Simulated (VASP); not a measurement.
# WTe2 monolayer: G0W0 gap of a sheet against vacuum, part 4 of 5

How does the G0W0 gap of a single sheet of WTe2 monolayer depend on the vacuum between its repeats?

VASP 6.6.1, plane waves and PAW; the level of theory is named at each step.

So far, quasiparticle gap on the mesh (eV): step 5 (G0W0, box 12 Å, bands in the sums 256) 1.72. Also gap on the k-mesh (eV): step 4 (empty bands, box 12 Å) 1.07.

### 8. G0W0, box 13.5 Å, bands in the sums 288, height 13.5

This step: G0W0 on PBE, no spin polarisation; plane waves and PAW (W_sv_GW, Te_GW) (VASP 6.6.1).

G0W0 in the taller cell, at the same response cutoff, frequencies and mesh.

File INCAR:

```
SYSTEM = Te2W
PREC = Accurate
ENCUT = 340
ISMEAR = 0
SIGMA = 0.01
LREAL = .FALSE.
GGA = PE
NBANDS = 288
LASPH = .TRUE.
ALGO = EVGW0
NELMGW = 1
ENCUTGW = 90
NOMEGA = 48
PRECFOCK = Fast
NBANDSGW = 24
LWAVE = .FALSE.
LCHARG = .FALSE.
```

File POSCAR:

```
Te2W
1.0
    3.5500000000      0.0000000000      0.0000000000
   -1.7750000000      3.0743901834      0.0000000000
    0.0000000000      0.0000000000     13.5000000000
W Te
1 2
Direct
    0.3333333333      0.6666666667      0.5000000000
    0.6666666667      0.3333333333      0.6341817525
    0.6666666667      0.3333333333      0.3658182475
```

File KPOINTS:

```
Automatic mesh
0
Gamma
9 9 1
0 0 0
```

PAW data sets: W_sv_GW and Te_GW (PBE family, release 64).

Command:

```console
$ mpirun -np 8 vasp_std
```

What it wrote:

```text
[banner, memory and clock lines left out]
running    8 mpi-ranks, on    1 nodes
[...]
[... a notice as in an earlier step ...]

 [... a notice as in an earlier step ...]

 LDA part: xc-table for (Slater+PW92), standard interpolation
 found WAVECAR, reading the header
 POSCAR, INCAR and KPOINTS ok, starting setup
[...]
reading WAVECAR
 the WAVECAR file was read successfully
 initial charge from wavefunction
 available memory per node:    137.40 GB, setting MAXMEM to    140696

 The Fermi energy was updated, please check that it is located mid-gap
 values below the HOMO (VB) or above the LUMO (CB) will cause erroneous energies
 E-fermi :   2.4084

 calculate exact exchange contribution
 the WAVEDER file was read successfully
 [... a notice as in an earlier step ...]

energies w=
    0.000    0.000    1.068    0.000    2.132    0.000    3.188    0.000
    4.232    0.000    5.262    0.000    6.276    0.000    7.273    0.000
    8.252    0.000    9.213    0.000   10.157    0.000   11.086    0.000
[...]
total number of BLAS operations       6045.59 Gflops
NQ=   8    0.3333    0.1111    0.0000,
|.........|.........|.........|.........|.........|.........|.........|.........
 performed      10891000 updates of chi_q(r,r)
 total number of BLAS operations       7180.74 Gflops
NQ=   9    0.4444    0.1111    0.0000,
|.........|.........|.........|.........|.........|.........|.........|.........
 performed      12341000 updates of chi_q(r,r)
 total number of BLAS operations       8156.34 Gflops
NQ=  10    0.2222    0.2222    0.0000,
|.........|.........|.........|.........|.........|.........|.........|.........
 performed      13791000 updates of chi_q(r,r)
 total number of BLAS operations       9072.33 Gflops
NQ=  11    0.3333    0.2222    0.0000,
|.........|.........|.........|.........|.........|.........|.........|.........
 performed      15489000 updates of chi_q(r,r)
 total number of BLAS operations      10184.03 Gflops
NQ=  12    0.3333    0.3333    0.0000,
|.........|.........|.........|.........|.........|.........|.........|.........
 performed      16386000 updates of chi_q(r,r)
 total number of BLAS operations      10842.92 Gflops
 resolving degeneracies of screened two electron integrals

 calculate QP shifts <psi_nk| G(iteration)W_0 |psi_nk>: iteration 1
 entering main loop
```

Elapsed: 3.3 min, on 8 MPI ranks of Intel Xeon Platinum 8559C (Emerald Rapids), shared host; peak memory 3.1 GiB.

OUTCAR, selected parts (step 8):

```text
 QP shifts <psi_nk| G(iteration)W_0 |psi_nk>: iteration 1
 for sc-GW calculations column KS-energies equals QP-energies in previous step
 and V_xc(KS)=  KS-energies - (<T + V_ion + V_H > + <T+V_H+V_ion>^1  + <V_x>^1)
 k-point   1 :       0.0000    0.0000    0.0000
  band No.  KS-energies  QP-energies   sigma(KS)   V_xc(KS)     V^pw_x(r,r')   Z            occupation Imag(sigma)
    ...
     10       0.0471      -0.2785     -14.1377     -13.7088     -15.6764       0.7590       2.0000       0.3875
     11       0.9589       0.7416     -14.6602     -14.3763     -15.5098       0.7654       2.0000       0.2502
     12       0.9589       0.7416     -14.6602     -14.3763     -15.5098       0.7654       2.0000       0.2502
     13       1.3495       1.0798     -13.6297     -13.2762     -14.2540       0.7631       2.0000       0.2334
     14       4.9350       5.5058     -11.6812     -12.4117      -8.3083       0.7814       0.0000      -0.3768
     15       4.9350       5.5058     -11.6812     -12.4117      -8.3083       0.7814       0.0000      -0.3768
     16       5.2086       5.7847     -11.8959     -12.6353      -8.2845       0.7791       0.0000      -0.4607
     17       5.2086       5.7847     -11.8959     -12.6353      -8.2845       0.7791       0.0000      -0.4607
    ...

[... 1 part as in an earlier step ...]

[... 2 further parts left out ...]
[key lines of the parts left out:]
E-fermi :   2.4084
```

The gap is now 1.760 eV, +42 meV against the lowest cell. Of the change against the lowest cell, +0 meV is already in the starting gap. The sheet keeps a typed, unrelaxed lattice constant, and the Coulomb interaction between its repeats isn't cut. Spin-orbit coupling is left out. VASP warns that the automatic setting of its frequency mesh failed and advises more k points, so the value is in doubt.

(Continued.)

[Lines on the potential files, build, host, timing and source positions are cut from VASP's logs without a mark.]

[Logs are printed without paths, hosts, clocks, repeated set-up lines and the standing remarks that a program may print on its own settings, such as how far it seeks lower states.]

[Hosts, paths, dates, database ids (printed as entryN), source tags and the programs' standing remarks are cut or masked in the printed files.]

[Pressures printed for these runs are not shown converged in the cutoff: they can be off by several GPa and have the wrong sign.]

[In band tables of VASP the shares of atoms and orbitals are scaled to a sum of 1 inside the atoms' spheres.]
